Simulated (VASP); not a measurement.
# HfS2 with PBE: from relaxation to properties, part 6 of 7

Aim: relax HfS2 with PBE, compute its properties on that cell and hold them against experiment. The start is a computed cell from the Materials Project.

VASP 6.6.1; PBE; plane waves and PAW (Hf_pv, S).

So far, gap on the k-mesh (eV): 1.28 in steps 2, 3, 4, 6 and 7. The relaxed cell has a = 3.647, c = 6.614 Å (conventional setting).

## Step 8: Response to an electric field (PBE)

The response to a static field gives the electronic dielectric tensor and the Born charges. It needs tightly converged orbitals, hence the small EDIFF.

Contents of INCAR:

```
SYSTEM = HfS2
PREC = Accurate
ENCUT = 400
EDIFF = 1E-08
NELM = 100
ISMEAR = 0
SIGMA = 0.01
LREAL = .FALSE.
ALGO = Normal
GGA = PE
NBANDS = 17
LORBIT = 11
LWAVE = .FALSE.
LCHARG = .FALSE.
KPAR = 2
LEPSILON = .TRUE.
```

Contents of POSCAR:

```
HfS2
1.0
    3.6470469358      0.0000000000      0.0000000000
   -1.8235234679      3.1584352952      0.0000000000
    0.0000000000      0.0000000000      6.6137491155
Hf S
1 2
Direct
    0.0000000000      0.0000000000      0.0000000000
    0.6666666700      0.3333333300      0.7819322639
    0.3333333300      0.6666666700      0.2180677361
```

Contents of KPOINTS:

```
Automatic mesh
0
Gamma
7 7 4
0 0 0
```

The projector-augmented-wave data sets are Hf_pv and S (PBE family, release 64).

Started as:

```
$ mpirun -np 2 vasp_std
```

Output:

```text
[... set-up lines as in an earlier step ...]
 entering main loop
       N       E                     dE             d eps       ncg     rms          rms(c)
DAV:   1     0.864504255652E+02    0.86450E+02   -0.95459E+03   968   0.921E+02
DAV:   2    -0.193870208162E+02   -0.10584E+03   -0.10320E+03  1244   0.218E+02
DAV:   3    -0.247294523590E+02   -0.53424E+01   -0.53273E+01  1297   0.449E+01
DAV:   4    -0.248017226386E+02   -0.72270E-01   -0.72220E-01  1325   0.602E+00
DAV:   5    -0.248034344271E+02   -0.17118E-02   -0.17115E-02  1375   0.857E-01    0.483E+01
DAV:   6    -0.230250466832E+02    0.17784E+01   -0.48675E+00  1094   0.107E+01    0.363E+01
DAV:   7    -0.229935618462E+02    0.31485E-01   -0.17967E+00  1260   0.767E+00    0.342E+00
DAV:   8    -0.229256401772E+02    0.67922E-01   -0.32258E-01  1143   0.317E+00    0.182E+00
DAV:   9    -0.229231095943E+02    0.25306E-02   -0.27559E-02  1270   0.102E+00    0.807E-01
DAV:  10    -0.229232531962E+02   -0.14360E-03   -0.32914E-03  1268   0.300E-01    0.329E-01
DAV:  11    -0.229233358169E+02   -0.82621E-04   -0.14364E-04  1185   0.836E-02    0.144E-01
DAV:  12    -0.229233453326E+02   -0.95157E-05   -0.33053E-05  1211   0.324E-02    0.393E-02
DAV:  13    -0.229233496536E+02   -0.43209E-05   -0.10357E-05  1149   0.180E-02    0.130E-02
DAV:  14    -0.229233501970E+02   -0.54344E-06   -0.12826E-06  1300   0.745E-03    0.588E-03
DAV:  15    -0.229233502681E+02   -0.71125E-07   -0.12247E-07  1229   0.207E-03    0.200E-03
DAV:  16    -0.229233502914E+02   -0.23285E-07   -0.51524E-08  1139   0.131E-03    0.233E-03
DAV:  17    -0.229233502826E+02    0.88548E-08   -0.22344E-09  1015   0.247E-04
   1 F= -.22923350E+02 E0= -.22923350E+02  d E =-.150781E-63
 Linear response reoptimize wavefunctions to high precision
DAV:   1    -0.229233502851E+02   -0.25652E-08   -0.13611E-09   902   0.219E-04
DAV:   2    -0.229233502851E+02    0.24329E-10   -0.15052E-10   635   0.897E-05
 Linear response G [H, r] |phi>, progress :
  Direction:   1
       N       E                     dE             d eps       ncg     rms
RMM:   1    -0.770017733624E+02   -0.77002E+02    0.12043E+03  1201   0.218E+02
RMM:   2    -0.880747680938E+02   -0.11073E+02   -0.63022E+01  1898   0.372E+01
RMM:   3    -0.883283110845E+02   -0.25354E+00   -0.46443E+00  1974   0.102E+01
RMM:   4    -0.883109175911E+02    0.17393E-01   -0.31825E-01  2056   0.277E+00
RMM:   5    -0.883108109353E+02    0.10666E-03   -0.42179E-02  2180   0.778E-01
RMM:   6    -0.883108490742E+02   -0.38139E-04   -0.36682E-03  2118   0.210E-01
RMM:   7    -0.883109048921E+02   -0.55818E-04   -0.61992E-04  2160   0.640E-02
RMM:   8    -0.883108783163E+02    0.26576E-04    0.13108E-03  2182   0.212E-02
RMM:   9    -0.883108720005E+02    0.63158E-05    0.58482E-04  2188   0.101E-02
RMM:  10    -0.883108803167E+02   -0.83162E-05    0.18089E-04  2055   0.695E-03
RMM:  11    -0.883108801454E+02    0.17126E-06   -0.21251E-04  2019   0.611E-03
RMM:  12    -0.883108787558E+02    0.13897E-05    0.23864E-04  1985   0.584E-03
RMM:  13    -0.883108783308E+02    0.42496E-06    0.13999E-04  1939   0.580E-03
RMM:  14    -0.883108788743E+02   -0.54350E-06   -0.21984E-05  1898   0.576E-03
 Linear response G [H, r] |phi>, progress :
  Direction:   2
       N       E                     dE             d eps       ncg     rms
RMM:   1    -0.759275867981E+02   -0.75928E+02    0.12104E+03  1190   0.218E+02
RMM:   2    -0.905805629657E+02   -0.14653E+02   -0.64301E+01  1904   0.373E+01
RMM:   3    -0.907855534138E+02   -0.20499E+00   -0.42788E+00  1981   0.963E+00
RMM:   4    -0.907703689292E+02    0.15184E-01   -0.29018E-01  2034   0.261E+00
RMM:   5    -0.907710060993E+02   -0.63717E-03   -0.41872E-02  2179   0.769E-01
RMM:   6    -0.907711219192E+02   -0.11582E-03   -0.38084E-03  2103   0.208E-01
RMM:   7    -0.907711489856E+02   -0.27066E-04   -0.46021E-04  2156   0.622E-02
RMM:   8    -0.907711479508E+02    0.10348E-05    0.22301E-04  2170   0.206E-02
RMM:   9    -0.907711477900E+02    0.16077E-06   -0.81336E-04  2175   0.101E-02
RMM:  10    -0.907711507273E+02   -0.29372E-05    0.54639E-05  2117   0.696E-03
RMM:  11    -0.907711492663E+02    0.14610E-05    0.36283E-04  2083   0.611E-03
RMM:  12    -0.907711498580E+02   -0.59176E-06    0.14479E-03  2023   0.582E-03
RMM:  13    -0.907711503801E+02   -0.52208E-06    0.13173E-03  1984   0.577E-03
RMM:  14    -0.907711497648E+02    0.61537E-06    0.10687E-03  1950   0.575E-03
 Linear response G [H, r] |phi>, progress :
  Direction:   3
       N       E                     dE             d eps       ncg     rms
RMM:   1    -0.740561146166E+02   -0.74056E+02    0.11722E+03  1263   0.211E+02
RMM:   2    -0.888325176281E+02   -0.14776E+02   -0.54727E+01  1903   0.358E+01
RMM:   3    -0.890457564975E+02   -0.21324E+00   -0.42144E+00  1974   0.965E+00
RMM:   4    -0.890353615330E+02    0.10395E-01   -0.25722E-01  2036   0.244E+00
RMM:   5    -0.890363845039E+02   -0.10230E-02   -0.38758E-02  2158   0.724E-01
RMM:   6    -0.890364455479E+02   -0.61044E-04   -0.29278E-03  2068   0.185E-01
RMM:   7    -0.890364716634E+02   -0.26116E-04   -0.48705E-04  2140   0.566E-02
RMM:   8    -0.890364719455E+02   -0.28212E-06   -0.43143E-05  2133   0.186E-02
RMM:   9    -0.890364713130E+02    0.63256E-06   -0.55882E-05  2158   0.976E-03
RMM:  10    -0.890364711282E+02    0.18480E-06    0.11376E-04  2065   0.718E-03
RMM:  11    -0.890364711540E+02   -0.25870E-07    0.97354E-05  1958   0.663E-03
RMM:  12    -0.890364711499E+02    0.40894E-08    0.28505E-04  1906   0.650E-03
RMM:  13    -0.890364711540E+02   -0.40245E-08    0.17270E-04  1829   0.643E-03
RMM:  14    -0.890364711882E+02   -0.34241E-07    0.25137E-04  1792   0.642E-03
 Linear response to external field (no local field effect), progress :
  Direction:   1
       N       E                     dE             d eps       ncg     rms          rms(c)
RMM:   1    -0.173823534239E+01   -0.17382E+01   -0.10371E+01  2137   0.572E+00
RMM:   2    -0.186131728777E+01   -0.12308E+00   -0.59268E-02  1654   0.999E-01
RMM:   3    -0.186309484105E+01   -0.17776E-02   -0.37450E-03  1633   0.158E-01
RMM:   4    -0.186322958929E+01   -0.13475E-03   -0.30898E-04  1776   0.387E-02
RMM:   5    -0.186323725717E+01   -0.76679E-05   -0.28254E-05  1777   0.957E-03
RMM:   6    -0.186323795729E+01   -0.70012E-06   -0.35985E-06  1811   0.276E-03
RMM:   7    -0.186323799533E+01   -0.38044E-07   -0.84536E-07  1650   0.105E-03
RMM:   8    -0.186323799022E+01    0.51178E-08    0.66403E-07  1490   0.622E-04
RMM:   9    -0.186323800433E+01   -0.14110E-07   -0.12499E-06  1385   0.500E-04
RMM:  10    -0.186323799003E+01    0.14294E-07   -0.29721E-06  1331   0.475E-04
[...]
change of polarisation eV/A/(eV/A) component  1 :     3.726    -1.040     0.213
 dielectric tensor                  component  1 :     9.851    -2.470     0.506
 Linear response to external field (no local field effect), progress :
  Direction:   2
       N       E                     dE             d eps       ncg     rms          rms(c)
RMM:   1    -0.197292969877E+01   -0.19729E+01   -0.12074E+01  2136   0.583E+00
RMM:   2    -0.209633563945E+01   -0.12341E+00   -0.67236E-02  1680   0.102E+00
RMM:   3    -0.209825482944E+01   -0.19192E-02   -0.40697E-03  1636   0.165E-01
RMM:   4    -0.209839511153E+01   -0.14028E-03   -0.31622E-04  1793   0.403E-02
RMM:   5    -0.209840385228E+01   -0.87407E-05   -0.32893E-05  1798   0.102E-02
RMM:   6    -0.209840452978E+01   -0.67750E-06   -0.23650E-06  1818   0.281E-03
RMM:   7    -0.209840456014E+01   -0.30366E-07   -0.13598E-07  1694   0.111E-03
RMM:   8    -0.209840457614E+01   -0.15998E-07   -0.97179E-07  1510   0.636E-04
RMM:   9    -0.209840457951E+01   -0.33684E-08   -0.13081E-06  1424   0.520E-04
RMM:  10    -0.209840456225E+01    0.17258E-07    0.29009E-07  1369   0.492E-04
RMM:  11    -0.209840455479E+01    0.74564E-08   -0.11694E-06  1276   0.486E-04
RMM:  12    -0.209840456625E+01   -0.11458E-07   -0.15108E-06  1199   0.486E-04
 change of polarisation eV/A/(eV/A) component  2 :    -1.040     4.197    -0.112
 dielectric tensor                  component  2 :    -2.470    10.968    -0.266
 Linear response to external field (no local field effect), progress :
  Direction:   3
       N       E                     dE             d eps       ncg     rms          rms(c)
RMM:   1    -0.102477996632E+01   -0.10248E+01   -0.46533E+00  2074   0.531E+00
RMM:   2    -0.109153079044E+01   -0.66751E-01   -0.25349E-02  1672   0.895E-01
RMM:   3    -0.109205104697E+01   -0.52026E-03   -0.12716E-03  1668   0.142E-01
RMM:   4    -0.109207794881E+01   -0.26902E-04   -0.75552E-05  1810   0.334E-02
RMM:   5    -0.109207971440E+01   -0.17656E-05   -0.75234E-06  1817   0.813E-03
RMM:   6    -0.109207988010E+01   -0.16569E-06   -0.12145E-06  1874   0.234E-03
RMM:   7    -0.109207989034E+01   -0.10241E-07   -0.48529E-07  1710   0.953E-04
RMM:   8    -0.109207988939E+01    0.94742E-09   -0.32129E-07  1536   0.614E-04
RMM:   9    -0.109207989084E+01   -0.14524E-08   -0.27367E-06  1424   0.539E-04
RMM:  10    -0.109207989225E+01   -0.14069E-08   -0.17312E-06  1307   0.517E-04
RMM:  11    -0.109207989297E+01   -0.72625E-09   -0.13907E-06  1256   0.518E-04
RMM:  12    -0.109207989748E+01   -0.45028E-08   -0.17084E-06  1173   0.516E-04
 change of polarisation eV/A/(eV/A) component  3 :     0.213    -0.112     2.184
 dielectric tensor                  component  3 :     0.506    -0.266     6.188
 Linear response to external field, progress :
  Direction:   1
       N       E                     dE             d eps       ncg     rms          rms(c)
RMM:   1    -0.185533092809E+01   -0.18553E+01   -0.11220E+01  4583   0.576E+00
RMM:   2    -0.197888670716E+01   -0.12356E+00   -0.61854E-02  3543   0.100E+00    0.282E+00
RMM:   3    -0.187873412427E+01    0.10015E+00   -0.20036E-01  3619   0.181E+00    0.164E+00
RMM:   4    -0.192723709210E+01   -0.48503E-01   -0.14437E-01  3789   0.163E+00    0.585E-01
RMM:   5    -0.195437207719E+01   -0.27135E-01   -0.52579E-03  3684   0.434E-01    0.973E-02
RMM:   6    -0.196042974530E+01   -0.60577E-02   -0.42015E-04  3704   0.113E-01    0.584E-02
RMM:   7    -0.196454325525E+01   -0.41135E-02   -0.68940E-05  3559   0.484E-02    0.154E-02
RMM:   8    -0.196467891895E+01   -0.13566E-03   -0.38960E-05  3664   0.236E-02    0.718E-03
RMM:   9    -0.196470285960E+01   -0.23941E-04   -0.36925E-05  3698   0.118E-02    0.167E-03
RMM:  10    -0.196469871560E+01    0.41440E-05   -0.13726E-05  3937   0.310E-03    0.114E-03
RMM:  11    -0.196470984553E+01   -0.11130E-04   -0.96869E-07  4076   0.118E-03    0.523E-04
RMM:  12    -0.196470429191E+01    0.55536E-05   -0.22971E-06  3882   0.641E-04    0.322E-04
RMM:  13    -0.196470219476E+01    0.20972E-05    0.65384E-07  3464   0.502E-04    0.465E-05
RMM:  14    -0.196470144742E+01    0.74734E-06    0.63982E-07  3158   0.474E-04    0.440E-05
RMM:  15    -0.196470143892E+01    0.84966E-08    0.76447E-07  2537   0.460E-04    0.183E-05
RMM:  16    -0.196470142957E+01    0.93506E-08    0.66423E-07  2423   0.458E-04    0.509E-06
 change of polarisation eV/A/(eV/A) component  1 :     3.696    -0.849     0.152
 dielectric tensor                  component  1 :     9.778    -2.018     0.361
 Linear response to external field, progress :
  Direction:   2
       N       E                     dE             d eps       ncg     rms          rms(c)
RMM:   1    -0.185899926703E+01   -0.18590E+01   -0.11257E+01  4564   0.573E+00
RMM:   2    -0.197882647640E+01   -0.11983E+00   -0.63716E-02  3552   0.101E+00    0.282E+00
RMM:   3    -0.187885858450E+01    0.99968E-01   -0.20211E-01  3604   0.181E+00    0.164E+00
RMM:   4    -0.192710577688E+01   -0.48247E-01   -0.14348E-01  3806   0.162E+00    0.585E-01
RMM:   5    -0.195428013501E+01   -0.27174E-01   -0.51551E-03  3685   0.429E-01    0.972E-02
RMM:   6    -0.196044715127E+01   -0.61670E-02   -0.35534E-04  3765   0.110E-01    0.579E-02
RMM:   7    -0.196454347859E+01   -0.40963E-02   -0.39736E-05  3601   0.477E-02    0.155E-02
RMM:   8    -0.196464857417E+01   -0.10510E-03   -0.16430E-05  3669   0.232E-02    0.664E-03
RMM:   9    -0.196470645691E+01   -0.57883E-04    0.11824E-05  3772   0.100E-02    0.121E-03
RMM:  10    -0.196469739665E+01    0.90603E-05    0.18033E-06  4071   0.304E-03    0.131E-03
RMM:  11    -0.196471124906E+01   -0.13852E-04   -0.71440E-07  3860   0.132E-03    0.438E-04
RMM:  12    -0.196470673515E+01    0.45139E-05   -0.18541E-06  3884   0.666E-04    0.376E-04
RMM:  13    -0.196470586631E+01    0.86884E-06   -0.13623E-06  3670   0.526E-04    0.815E-05
RMM:  14    -0.196470407051E+01    0.17958E-05   -0.10131E-06  3711   0.506E-04    0.333E-05
RMM:  15    -0.196470407111E+01   -0.60220E-09   -0.92365E-07  2576   0.467E-04    0.211E-05
RMM:  16    -0.196470403620E+01    0.34906E-07   -0.10031E-06  2504   0.465E-04    0.321E-06
 change of polarisation eV/A/(eV/A) component  2 :    -0.851     3.696     0.000
 dielectric tensor                  component  2 :    -2.022     9.778     0.000
 Linear response to external field, progress :
  Direction:   3
       N       E                     dE             d eps       ncg     rms          rms(c)
RMM:   1    -0.102477996632E+01   -0.10248E+01   -0.46533E+00  2074   0.531E+00
RMM:   2    -0.109153022511E+01   -0.66750E-01   -0.25348E-02  1671   0.895E-01    0.341E+00
RMM:   3    -0.590220915055E+00    0.50131E+00   -0.87152E-01  1578   0.310E+00    0.913E-01
RMM:   4    -0.568436679168E+00    0.21784E-01   -0.80035E-02  1769   0.106E+00    0.626E-01
RMM:   5    -0.578461342543E+00   -0.10025E-01   -0.17327E-02  1628   0.614E-01    0.251E-01
RMM:   6    -0.583516399225E+00   -0.50551E-02   -0.14975E-03  1800   0.169E-01    0.205E-01
RMM:   7    -0.589349988487E+00   -0.58336E-02   -0.62707E-04  1611   0.150E-01    0.482E-02
RMM:   8    -0.590305605744E+00   -0.95562E-03   -0.59114E-05  1744   0.424E-02    0.204E-02
RMM:   9    -0.590601535038E+00   -0.29593E-03   -0.14149E-05  1701   0.231E-02    0.540E-03
RMM:  10    -0.590716420537E+00   -0.11489E-03   -0.80747E-06  1815   0.720E-03    0.445E-03
RMM:  11    -0.590739128098E+00   -0.22708E-04    0.11666E-05  1692   0.251E-03    0.171E-03
RMM:  12    -0.590734147802E+00    0.49803E-05    0.89801E-06  1803   0.126E-03    0.704E-04
RMM:  13    -0.590722884476E+00    0.11263E-04    0.15290E-05  1849   0.650E-04    0.134E-04
RMM:  14    -0.590724202811E+00   -0.13183E-05    0.79884E-06  1747   0.383E-04    0.780E-05
RMM:  15    -0.590722640486E+00    0.15623E-05    0.16689E-05  1245   0.287E-04    0.314E-05
RMM:  16    -0.590722743082E+00   -0.10260E-06    0.23806E-05  1103   0.284E-04    0.583E-06
 change of polarisation eV/A/(eV/A) component  3 :     0.057    -0.090     1.068
 dielectric tensor                  component  3 :     0.135    -0.214     3.536
 Born effective charges drift removed
```

The job ended after 4.4 min (2 MPI ranks of AMD EPYC 7R43, shared host; peak memory 0.49 GiB; 8.8 min of CPU time).

OUTCAR, selected parts (step 8):

```text
   k-points           NKPTS =     28   k-points in BZ     NKDIM =     28   number of bands    NBANDS=     17

   NELECT =      22.0000    total number of electrons

  Total       -0.0239579     -0.0239579      0.0267113      0.0000000     -0.0000000      0.0000000
  in kB       -0.5038467     -0.5038467      0.5617516      0.0000000     -0.0000000      0.0000000
  external PRESSURE =      -0.1486473 kB  Pullay stress =       0.0000000 kB

 POSITION                                       TOTAL-FORCE (eV/Angst)
 -----------------------------------------------------------------------------------
      0.00000      0.00000      0.00000         0.000000      0.000000      0.000000
      1.82352      1.05281      5.17150         0.000000      0.000000      0.000517
     -0.00000      2.10562      1.44225        -0.000000     -0.000000     -0.000517
 -----------------------------------------------------------------------------------
    total drift:                                0.000000      0.000000     -0.000000

 MACROSCOPIC STATIC DIELECTRIC TENSOR (including local field effects in DFT)
 ------------------------------------------------------
           9.778337    -0.000000     0.000000
          -0.000000     9.778337     0.000000
          -0.000000     0.000000     3.536457
 ------------------------------------------------------

 BORN EFFECTIVE CHARGES (including local field effects) (in |e|, cummulative output)
 ---------------------------------------------------------------------------------
 ion    1
    1     7.05165     0.00000     0.00000
    2     0.00000     7.05165     0.00000
    3     0.00000    -0.00000     1.43445
 ion    2
    1    -3.52583     0.00000     0.00000
    2     0.00000    -3.52583     0.00000
    3     0.00000    -0.00000    -0.71722
 ion    3
    1    -3.52583     0.00000     0.00000
    2     0.00000    -3.52583     0.00000
    3    -0.00000    -0.00000    -0.71722

[... 7 parts as in an earlier step ...]

[... 4 further parts left out ...]
```

This step gave:

```yaml
irreducible_k_points: 28
fermi_energy: 2.125 eV
pressure: -0.01486 GPa
conduction_bottom_at_k: 0.4286, 0, 0.5
least_direct_gap_at_k: 0, 0.2857, 0.25
gap_on_the_k_mesh: 1.286 eV
least_direct_gap_on_the_k_mesh: 2.06 eV
```

Electronic dielectric tensor with local fields:

```
9.78 0.00 0.00
0.00 9.78 0.00
0.00 0.00 3.54
```

Born effective charge (e), principal values of the symmetric part by kind of site:

```csv
atom,atoms with these values,low,middle,high,mean
Hf1,1,1.43,7.05,7.05,5.18
S2,2,-3.53,-3.53,-0.72,-2.59
```

In full for Hf1:

```
7.05 0.00 0.00
0.00 7.05 0.00
0.00 0.00 1.43
```

The Born charges sum to zero; the printed set may have that rule imposed, so this is no test. The mean dielectric constant is 7.698 here and 8.094 on the 6×6×3 mesh of an earlier step, a measure of its convergence.

## A fault in the set-up: LASPH was left off and too coarse a k mesh for the dielectric tensor

The input of the dielectric run in step 8 doesn't set LASPH, which is off by default. Inside the PAW spheres, exchange and correlation then miss part of what the density's non-spherical shape contributes. That usually matters most for d and f shells, such as those of Hf, and VASP doesn't warn of it.

The dielectric tensor of the same run comes from a 7×7×4 mesh. It converges far more slowly with the k mesh than the energy does, because the transitions with the least energy weigh most and often lie in a small part of the zone. VASP doesn't warn of that, so only denser meshes can show it.

The rerun turns LASPH on and has a denser mesh. Changes to INCAR:

```diff
-KPAR = 2
+KPAR = 8
+LASPH = .TRUE.
```

KPOINTS:

```
Automatic mesh
0
Gamma
14 14 8
0 0 0
```

KPAR shares the k points among the ranks. The runs side by side:

| run | LASPH | k mesh | ε∞ xx | Born charge xx of the first Hf (e) | Born charge zz of the first Hf (e) | Born charge xx of the first S (e) | wall time |
| --- | --- | --- | --- | --- | --- | --- | --- |
| first run | off | 7×7×4 | 9.778 | 7.052 | 1.434 | -3.526 | 4.4 min |
| the same again | off | 7×7×4 | 9.778 | 7.052 | 1.434 | -3.526 | 64 s |
| test | on | 11×11×6 | 9.001 | 6.742 | 1.421 | -3.371 | 2.6 min |
| rerun | on | 14×14×8 | 8.915 | 6.718 | 1.422 | -3.359 | 4.2 min |

The last two rows agree within 0.087 in ε∞ and 0.024 e, so these results are converged in these settings to about that. The first run was on 2 MPI ranks of AMD EPYC 7R43 (Zen 3), shared host. The new runs used another build of VASP 6.6.1, on 8 MPI ranks of AMD EPYC (Zen 3) in a virtual machine, shared host.

ε∞ xx goes from 9.778 to 8.915 (-8.8 %), the Born charge xx of the first Hf goes from 7.052 to 6.718 e (-4.7 %) and the Born charge xx of the first S goes from -3.526 to -3.359 e (-4.7 %). These values supersede the first ones. Other numbers and conclusions above still rest on the first settings, and may be off too.

[end of part 6 of 7]

[Lines on the potential files, build, host, timing and source positions are cut from VASP's logs without a mark.]

[Logs are printed without paths, hosts, clocks, repeated set-up lines and the standing remarks that a program may print on its own settings, such as how far it seeks lower states.]

[Hosts, paths, dates, database ids (printed as entryN), source tags and the programs' standing remarks are cut or masked in the printed files.]

[In band tables of VASP the shares of atoms and orbitals are scaled to a sum of 1 inside the atoms' spheres.]
